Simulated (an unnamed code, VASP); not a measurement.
## GaP: VASP beside the unnamed code

Aim: how closely do two programs agree when they are given the same cell, functional and k mesh? The cell is taken from a series of runs on this material, whose earlier steps may have relaxed, scaled, displaced or heated it; both programs get it as it stands.

Method: plane waves, with VASP 6.6.1 beside it; PBEsol, in the unnamed code.

## (1) Set-up

Symmetry: F-43m, No. 216, cubic system. Conventional cell: a = 5.439 Å, b = 5.439 Å, c = 5.439 Å, α = 90.00°, β = 90.00°, γ = 90.00°. Nearest to Ga lie 4 P at 2.36 Å. Nearest to P lie 4 Ga at 2.36 Å. Farther neighbours are not listed.

## (2) VASP: dielectric response, PBEsol

The response to a field tests empty states and converges slowly with the mesh.

Lines of VASP's logs that name or quote its potential files are left out.

Contents of INCAR:

```
SYSTEM = GaP
PREC = Accurate
ENCUT = 400
EDIFF = 1E-08
NELM = 120
ISMEAR = 0
SIGMA = 0.01
LREAL = .FALSE.
ALGO = Normal
GGA = PS
NBANDS = 15
LORBIT = 11
LWAVE = .FALSE.
LCHARG = .FALSE.
ISIF = 2
LEPSILON = .TRUE.
LASPH = .TRUE.
GGA_COMPAT = .FALSE.
EFERMI = MIDGAP
```

Contents of POSCAR:

```
GaP
1.0
    0.0000000000      2.7194872201      2.7194872201
    2.7194872201      0.0000000000      2.7194872201
    2.7194872201      2.7194872201      0.0000000000
Ga P
1 1
Direct
    0.0000000000      0.0000000000      0.0000000000
    0.7500000000      0.7500000000      0.7500000000
```

Contents of KPOINTS:

```
Automatic mesh
0
Gamma
7 7 7
0 0 0
```

The projector-augmented-wave data sets are Ga_d and P (PBE family, release 64).

On the command line:

```bash
$ mpirun -np 1 vasp_std
```

Numbers of over 12 decimals in the logs are rounded to 6 here.

Log:

```text
[banner, memory and clock lines left out]
running    1 mpi-ranks, on    1 nodes
 distrk:  each k-point on    1 cores,    1 groups
 distr:  one band on    1 cores,    1 groups

 POSCAR found type information on POSCAR GaP
 POSCAR found :  2 types and       2 ions
|                                                                             |
|               ----> ADVICE to this user running VASP <----                  |
|                                                                             |
|     You enforced a specific xc type in the INCAR file but a different       |
|     [... a line on the potential file left out ...]
|     I HOPE YOU KNOW WHAT YOU ARE DOING!                                     |
|                                                                             |

 LDA part: xc-table for (Slater+PW92), standard interpolation
 POSCAR, INCAR and KPOINTS ok, starting setup
 FFT: planning ... GRIDC
 FFT: planning ... GRID_SOFT
 FFT: planning ... GRID
 WAVECAR not read
 entering main loop
       N       E                     dE             d eps       ncg     rms          rms(c)
DAV:   1     0.734898757540E+02    0.73490E+02   -0.79517E+03   600   0.146E+03
DAV:   2    -0.453468016637E+01   -0.78025E+02   -0.74703E+02   642   0.285E+02
DAV:   3    -0.101167003804E+02   -0.55820E+01   -0.55612E+01   740   0.651E+01
DAV:   4    -0.102024449161E+02   -0.85745E-01   -0.85721E-01   728   0.880E+00
DAV:   5    -0.102041653584E+02   -0.17204E-02   -0.17204E-02   769   0.111E+00    0.415E+00
DAV:   6    -0.995722517407E+01    0.24694E+00   -0.37200E-01   899   0.121E+01    0.263E+00
DAV:   7    -0.991839251773E+01    0.38833E-01   -0.83874E-02   779   0.233E+00    0.986E-01
DAV:   8    -0.991565749368E+01    0.27350E-02   -0.12633E-02   761   0.136E+00    0.178E-01
DAV:   9    -0.991581683696E+01   -0.15934E-03   -0.10153E-03   882   0.435E-01    0.615E-02
DAV:  10    -0.991584009192E+01   -0.23255E-04   -0.58099E-05   923   0.852E-02    0.251E-02
DAV:  11    -0.991586659380E+01   -0.26502E-04   -0.27211E-05   677   0.533E-02    0.534E-03
DAV:  12    -0.991586656569E+01    0.28105E-07   -0.10638E-06   736   0.125E-02    0.371E-03
DAV:  13    -0.991586668241E+01   -0.11672E-06   -0.27975E-07   761   0.427E-03    0.121E-03
DAV:  14    -0.991586667154E+01    0.10871E-07   -0.40761E-09   566   0.741E-04    0.771E-04
DAV:  15    -0.991586665955E+01    0.11988E-07   -0.16184E-09   419   0.307E-04    0.236E-05
DAV:  16    -0.991586665897E+01    0.58208E-09   -0.32648E-10   356   0.258E-04
   1 F= -.99158667E+01 E0= -.99158667E+01  d E =0.000000E+00
 Linear response reoptimize wavefunctions to high precision
DAV:   1    -0.991586665924E+01   -0.26921E-09   -0.88544E-11   363   0.129E-04
DAV:   2    -0.991586665922E+01    0.21828E-10   -0.25952E-11   335   0.524E-05
 Linear response G [H, r] |phi>, progress :
  Direction:   1
       N       E                     dE             d eps       ncg     rms
RMM:   1    -0.412933810675E+02   -0.41293E+02    0.16473E+02   702   0.233E+02
RMM:   2    -0.516096733505E+02   -0.10316E+02   -0.26650E+01  1256   0.339E+01
RMM:   3    -0.518690297377E+02   -0.25936E+00   -0.18226E+00  1215   0.824E+00
RMM:   4    -0.519053859092E+02   -0.36356E-01   -0.23299E-01  1293   0.235E+00
RMM:   5    -0.518957111259E+02    0.96748E-02    0.19559E-03  1286   0.616E-01
RMM:   6    -0.518973135470E+02   -0.16024E-02   -0.36188E-03  1311   0.205E-01
RMM:   7    -0.518970442368E+02    0.26931E-03    0.16269E-04  1297   0.746E-02
RMM:   8    -0.518970859659E+02   -0.41729E-04   -0.54971E-05  1318   0.309E-02
RMM:   9    -0.518970846041E+02    0.13619E-05   -0.34804E-06  1311   0.131E-02
RMM:  10    -0.518970858246E+02   -0.12206E-05   -0.57529E-06  1312   0.606E-03
RMM:  11    -0.518970855953E+02    0.22932E-06   -0.12528E-06  1125   0.222E-03
RMM:  12    -0.518970854966E+02    0.98778E-07   -0.10246E-08   974   0.115E-03
RMM:  13    -0.518970855175E+02   -0.20962E-07   -0.15408E-07   776   0.617E-04
RMM:  14    -0.518970855051E+02    0.12454E-07   -0.15961E-08   655   0.432E-04
RMM:  15    -0.518970855092E+02   -0.41642E-08   -0.58930E-08   597   0.328E-04
 Linear response G [H, r] |phi>, progress :
  Direction:   2
       N       E                     dE             d eps       ncg     rms
RMM:   1    -0.396285830386E+02   -0.39629E+02    0.14203E+02   708   0.233E+02
RMM:   2    -0.524964123536E+02   -0.12868E+02   -0.23484E+01  1257   0.331E+01
RMM:   3    -0.529858981779E+02   -0.48949E+00   -0.16443E+00  1193   0.798E+00
RMM:   4    -0.530298978137E+02   -0.44000E-01   -0.22673E-01  1289   0.238E+00
RMM:   5    -0.530209802280E+02    0.89176E-02    0.14706E-03  1281   0.585E-01
RMM:   6    -0.530225400628E+02   -0.15598E-02   -0.33780E-03  1298   0.188E-01
RMM:   7    -0.530222642365E+02    0.27583E-03    0.21922E-04  1295   0.635E-02
[...]
Direction:   3
       N       E                     dE             d eps       ncg     rms
RMM:   1    -0.348467331473E+02   -0.34847E+02    0.20952E+02   688   0.225E+02
RMM:   2    -0.361295762136E+02   -0.12828E+01   -0.22319E+01  1200   0.313E+01
RMM:   3    -0.363818426714E+02   -0.25227E+00   -0.16864E+00  1253   0.794E+00
RMM:   4    -0.364073834207E+02   -0.25541E-01   -0.11344E-01  1298   0.209E+00
RMM:   5    -0.364082128854E+02   -0.82946E-03   -0.78477E-03  1315   0.582E-01
[...]
RMM:   7    -0.162557659307E+01   -0.26092E-06   -0.14193E-06  1288   0.408E-03
RMM:   8    -0.162557650107E+01    0.92007E-07    0.10810E-07  1256   0.150E-03
RMM:   9    -0.162557653267E+01   -0.31608E-07   -0.10510E-07  1141   0.517E-04
RMM:  10    -0.162557652089E+01    0.11778E-07    0.24205E-08   991   0.198E-04
RMM:  11    -0.162557652522E+01   -0.43284E-08   -0.17324E-08   673   0.803E-05
 change of polarisation eV/A/(eV/A) component  2 :     1.795     3.251    -0.491
 dielectric tensor                  component  2 :     8.075    15.626    -2.207
 Linear response to external field (no local field effect), progress :
  Direction:   3
       N       E                     dE             d eps       ncg     rms          rms(c)
RMM:   1    -0.157438681760E+00   -0.15744E+00    0.19696E+00   664   0.632E+00
RMM:   2    -0.706976496703E+00   -0.54954E+00   -0.65161E-02  1205   0.151E+00
RMM:   3    -0.710146751674E+00   -0.31703E-02   -0.12440E-02  1256   0.446E-01
RMM:   4    -0.710293590279E+00   -0.14684E-03   -0.41146E-04  1276   0.116E-01
RMM:   5    -0.710297016341E+00   -0.34261E-05   -0.20650E-05  1277   0.314E-02
RMM:   6    -0.710297978209E+00   -0.96187E-06   -0.49254E-06  1249   0.102E-02
RMM:   7    -0.710297833237E+00    0.14497E-06    0.65790E-08  1245   0.340E-03
RMM:   8    -0.710297898549E+00   -0.65312E-07   -0.27568E-07  1167   0.123E-03
RMM:   9    -0.710297870088E+00    0.28461E-07    0.48071E-08  1018   0.448E-04
RMM:  10    -0.710297878911E+00   -0.88232E-08   -0.34979E-08   840   0.187E-04
 change of polarisation eV/A/(eV/A) component  3 :     0.443    -0.491     1.421
 dielectric tensor                  component  3 :     1.994    -2.208     7.391
 Linear response to external field, progress :
  Direction:   1
       N       E                     dE             d eps       ncg     rms          rms(c)
RMM:   1    -0.180577448717E+00   -0.18058E+00    0.50398E+00  2120   0.820E+00
RMM:   2    -0.130839730898E+01   -0.11278E+01   -0.79514E-02  3849   0.176E+00    0.152E+00
RMM:   3    -0.127124227385E+01    0.37155E-01   -0.31447E-02  3855   0.101E+00    0.897E-01
RMM:   4    -0.130722411092E+01   -0.35982E-01   -0.27969E-02  3906   0.954E-01    0.177E-01
RMM:   5    -0.131897207942E+01   -0.11748E-01   -0.16563E-03  3985   0.279E-01    0.349E-02
RMM:   6    -0.132353348062E+01   -0.45614E-02   -0.19499E-04  3973   0.921E-02    0.261E-02
RMM:   7    -0.132381692549E+01   -0.28344E-03   -0.28530E-05  3911   0.339E-02    0.210E-03
RMM:   8    -0.132405363183E+01   -0.23671E-03   -0.56774E-06  4188   0.109E-02    0.153E-03
RMM:   9    -0.132401572910E+01    0.37903E-04    0.17080E-06  3942   0.419E-03    0.475E-04
RMM:  10    -0.132402604800E+01   -0.10319E-04    0.24444E-07  4010   0.160E-03    0.212E-04
RMM:  11    -0.132401842813E+01    0.76199E-05    0.35862E-07  4033   0.690E-04    0.849E-05
RMM:  12    -0.132401656316E+01    0.18650E-05    0.11687E-08  3206   0.247E-04    0.307E-05
RMM:  13    -0.132401636614E+01    0.19702E-06   -0.15075E-08  1730   0.115E-04    0.125E-05
RMM:  14    -0.132401590683E+01    0.45931E-06    0.54558E-09  1314   0.692E-05    0.312E-06
 change of polarisation eV/A/(eV/A) component  1 :     2.485     0.908     0.363
 dielectric tensor                  component  1 :    12.180     4.084     1.632
 Linear response to external field, progress :
  Direction:   2
       N       E                     dE             d eps       ncg     rms          rms(c)
RMM:   1    -0.180460940624E+00   -0.18046E+00    0.50409E+00  2120   0.820E+00
RMM:   2    -0.130840598548E+01   -0.11279E+01   -0.79528E-02  3853   0.176E+00    0.152E+00
RMM:   3    -0.127123805799E+01    0.37168E-01   -0.31466E-02  3856   0.101E+00    0.897E-01
RMM:   4    -0.130721928261E+01   -0.35981E-01   -0.28003E-02  3905   0.954E-01    0.177E-01
RMM:   5    -0.131896634021E+01   -0.11747E-01   -0.16299E-03  3988   0.279E-01    0.349E-02
RMM:   6    -0.132353714475E+01   -0.45708E-02   -0.18460E-04  3974   0.916E-02    0.260E-02
RMM:   7    -0.132381819301E+01   -0.28105E-03   -0.22375E-05  3911   0.339E-02    0.208E-03
RMM:   8    -0.132405560018E+01   -0.23741E-03   -0.45412E-06  4189   0.109E-02    0.151E-03
RMM:   9    -0.132401737433E+01    0.38226E-04    0.21543E-06  3948   0.417E-03    0.472E-04
RMM:  10    -0.132402656930E+01   -0.91950E-05    0.33425E-07  4011   0.159E-03    0.210E-04
RMM:  11    -0.132401886862E+01    0.77007E-05    0.23760E-07  4032   0.682E-04    0.795E-05
RMM:  12    -0.132401715653E+01    0.17121E-05    0.55316E-08  3164   0.244E-04    0.308E-05
RMM:  13    -0.132401693649E+01    0.22004E-06   -0.14721E-08  1707   0.115E-04    0.123E-05
RMM:  14    -0.132401648645E+01    0.45004E-06    0.44261E-09  1333   0.690E-05    0.182E-06
 change of polarisation eV/A/(eV/A) component  2 :     0.901     2.485     0.322
 dielectric tensor                  component  2 :     4.055    12.180     1.449
 Linear response to external field, progress :
  Direction:   3
       N       E                     dE             d eps       ncg     rms          rms(c)
RMM:   1    -0.183436435493E+00   -0.18344E+00    0.50112E+00  2120   0.820E+00
RMM:   2    -0.130842337393E+01   -0.11250E+01   -0.79564E-02  3847   0.176E+00    0.152E+00
RMM:   3    -0.127124646545E+01    0.37177E-01   -0.31368E-02  3857   0.101E+00    0.897E-01
RMM:   4    -0.130723495162E+01   -0.35988E-01   -0.27986E-02  3901   0.954E-01    0.177E-01
RMM:   5    -0.131896834355E+01   -0.11733E-01   -0.16085E-03  3980   0.278E-01    0.349E-02
RMM:   6    -0.132353509585E+01   -0.45668E-02   -0.19042E-04  3974   0.918E-02    0.261E-02
RMM:   7    -0.132381659008E+01   -0.28149E-03   -0.22521E-05  3910   0.340E-02    0.209E-03
RMM:   8    -0.132405494419E+01   -0.23835E-03   -0.36358E-06  4187   0.110E-02    0.151E-03
RMM:   9    -0.132401675581E+01    0.38188E-04    0.20257E-06  3937   0.419E-03    0.464E-04
RMM:  10    -0.132402662122E+01   -0.98654E-05    0.32223E-07  4009   0.160E-03    0.209E-04
RMM:  11    -0.132401920606E+01    0.74152E-05    0.34261E-07  4029   0.688E-04    0.849E-05
RMM:  12    -0.132401723310E+01    0.19730E-05    0.14972E-07  3209   0.246E-04    0.301E-05
RMM:  13    -0.132401704125E+01    0.19185E-06    0.11375E-08  1714   0.115E-04    0.129E-05
RMM:  14    -0.132401658303E+01    0.45822E-06    0.36825E-09  1320   0.694E-05    0.284E-06
 change of polarisation eV/A/(eV/A) component  3 :     0.692     0.578     2.485
 dielectric tensor                  component  3 :     3.115     2.600    12.180
 Born effective charges drift removed
```

Parts of OUTCAR (step 2):

```text
ion  position               nearest neighbor table
   1  0.000  0.000  0.000-   2 2.36   2 2.36   2 2.36   2 2.36
   2  0.750  0.750  0.750-   1 2.36   1 2.36   1 2.36   1 2.36

  LATTYP: Found a face centered cubic cell.
 ALAT       =     5.4389744402

 Subroutine GETGRP returns: Found 24 space group operations
 (whereof 24 operations were pure point group operations)

The static configuration has the point symmetry T_d .

 Found     20 irreducible k-points:

   k-points           NKPTS =     20   k-points in BZ     NKDIM =     20   number of bands    NBANDS=     15

   dimension x,y,z NGX =    28 NGY =   28 NGZ =   28
   dimension x,y,z NGXF=    56 NGYF=   56 NGZF=   56

   ENCUT  =  400.0 eV  29.40 Ry    5.42 a.u.   6.27  6.27  6.27*2*pi/ulx,y,z

   NELECT =      18.0000    total number of electrons

 k-points in reciprocal lattice and weights: Automatic mesh
   0.00000000  0.00000000  0.00000000       0.003
   0.14285714  0.00000000  0.00000000       0.023
   0.28571429  0.00000000  0.00000000       0.023
   0.42857143  0.00000000  0.00000000       0.023
   0.14285714  0.14285714  0.00000000       0.017
   0.28571429  0.14285714  0.00000000       0.070
   0.42857143  0.14285714  0.00000000       0.070
  -0.42857143  0.14285714  0.00000000       0.070
  -0.28571429  0.14285714  0.00000000       0.070
[...]
-0.42857143  0.42857143  0.14285714       0.070
  -0.28571429  0.42857143  0.14285714       0.070

 average (electrostatic) potential at core
       1 -65.1371       2 -83.3315

  Total       -0.0716052     -0.0716052     -0.0716052     -0.0000000      0.0000000     -0.0000000
  in kB       -2.8520963     -2.8520963     -2.8520963     -0.0000000      0.0000000     -0.0000000
  external PRESSURE =      -2.8520963 kB  Pullay stress =       0.0000000 kB

  energy-cutoff  :      400.00
  volume of cell :       40.22
      direct lattice vectors                 reciprocal lattice vectors
     0.000000000  2.719487220  2.719487220    -0.183858191  0.183858191  0.183858191
     2.719487220  0.000000000  2.719487220     0.183858191 -0.183858191  0.183858191
     2.719487220  2.719487220  0.000000000     0.183858191  0.183858191 -0.183858191

 POSITION                                       TOTAL-FORCE (eV/Angst)
 -----------------------------------------------------------------------------------
      0.00000      0.00000      0.00000        -0.000000     -0.000000     -0.000000
      4.07923      4.07923      4.07923         0.000000      0.000000      0.000000
 -----------------------------------------------------------------------------------
    total drift:                               -0.000001     -0.000001     -0.000001

 MACROSCOPIC STATIC DIELECTRIC TENSOR (including local field effects in DFT)
 ------------------------------------------------------
          12.180459    -0.000000     0.000000
          -0.000000    12.180459     0.000000
          -0.000000    -0.000000    12.180459
 ------------------------------------------------------

 PIEZOELECTRIC TENSOR (including local field effects)  for field in x, y, z        (C/m^2)
          XX          YY          ZZ          XY          YZ          ZX
  --------------------------------------------------------------------------------
  x    -0.00000     0.00000    -0.00000     0.00000     0.82750     0.00000
  y     0.00000    -0.00000     0.00000     0.00000     0.00000     0.82750
  z    -0.00000    -0.00000    -0.00000     0.82750     0.00000     0.00000

 BORN EFFECTIVE CHARGES (including local field effects) (in |e|, cummulative output)
 ---------------------------------------------------------------------------------
 ion    1
    1     2.23853     0.00000     0.00000
    2     0.00000     2.23853     0.00000
    3     0.00000     0.00000     2.23853
 ion    2
    1    -2.23853     0.00000     0.00000
    2     0.00000    -2.23853     0.00000
    3     0.00000     0.00000    -2.23853
```

The dielectric response converges more slowly with the mesh than energies do, so tensor and charges may still move on a finer one.

## Going back: too coarse a k mesh for the dielectric tensor

The dielectric tensor of VASP's dielectric run in step 2 comes from a 7×7×7 mesh. It converges far more slowly with the k mesh than the energy does, because the transitions with the least energy weigh most and often lie in a small part of the zone. VASP doesn't warn of that, so only denser meshes can show it.

The rerun has a denser mesh. Changes to INCAR:

```diff
+KPAR = 4
```

KPOINTS:

```
Automatic mesh
0
Gamma
21 21 21
0 0 0
```

KPAR shares the k points among the ranks. Before and after:

| run | k mesh | ε∞ xx | Born charge xx of the first Ga (e) | Born charge xx of the first P (e) |
| --- | --- | --- | --- | --- |
| first run | 7×7×7 | 12.180 | 2.239 | -2.239 |
| the same again | 7×7×7 | 12.180 | 2.239 | -2.239 |
| test | 11×11×11 | 10.798 | 2.139 | -2.139 |
| test | 14×14×14 | 10.649 | 2.131 | -2.131 |
| rerun | 21×21×21 | 10.607 | 2.129 | -2.129 |

The last step of the series changes these results by at most 0.042 in ε∞ and 0.002 e, which is about how well the rerun is converged in this setting. The first run was on 1 MPI rank of Intel Xeon Platinum 8488C (Sapphire Rapids), shared host. The new runs used another build of VASP 6.6.1, on 4 MPI ranks of AMD EPYC (Zen 5) in a virtual machine, shared host.

ε∞ xx goes from 12.180 to 10.607 (-12.9 %), the Born charge xx of the first Ga goes from 2.239 to 2.129 e (-4.9 %) and the Born charge xx of the first P goes from -2.239 to -2.129 e (-4.9 %). The new values replace the first ones. The other numbers above are still those of the first settings.

(Continued in part 2 of 2.)

[Lines on the potential files, build, host, timing and source positions are cut from VASP's logs without a mark.]

[Logs are printed without paths, hosts, clocks, repeated set-up lines and the standing remarks that a program may print on its own settings, such as how far it seeks lower states.]

[Hosts, paths, dates, database ids (printed as entryN), source tags and the programs' standing remarks are cut or masked in the printed files.]

[VASP runs that did not converge can be left out without a line of their own.]
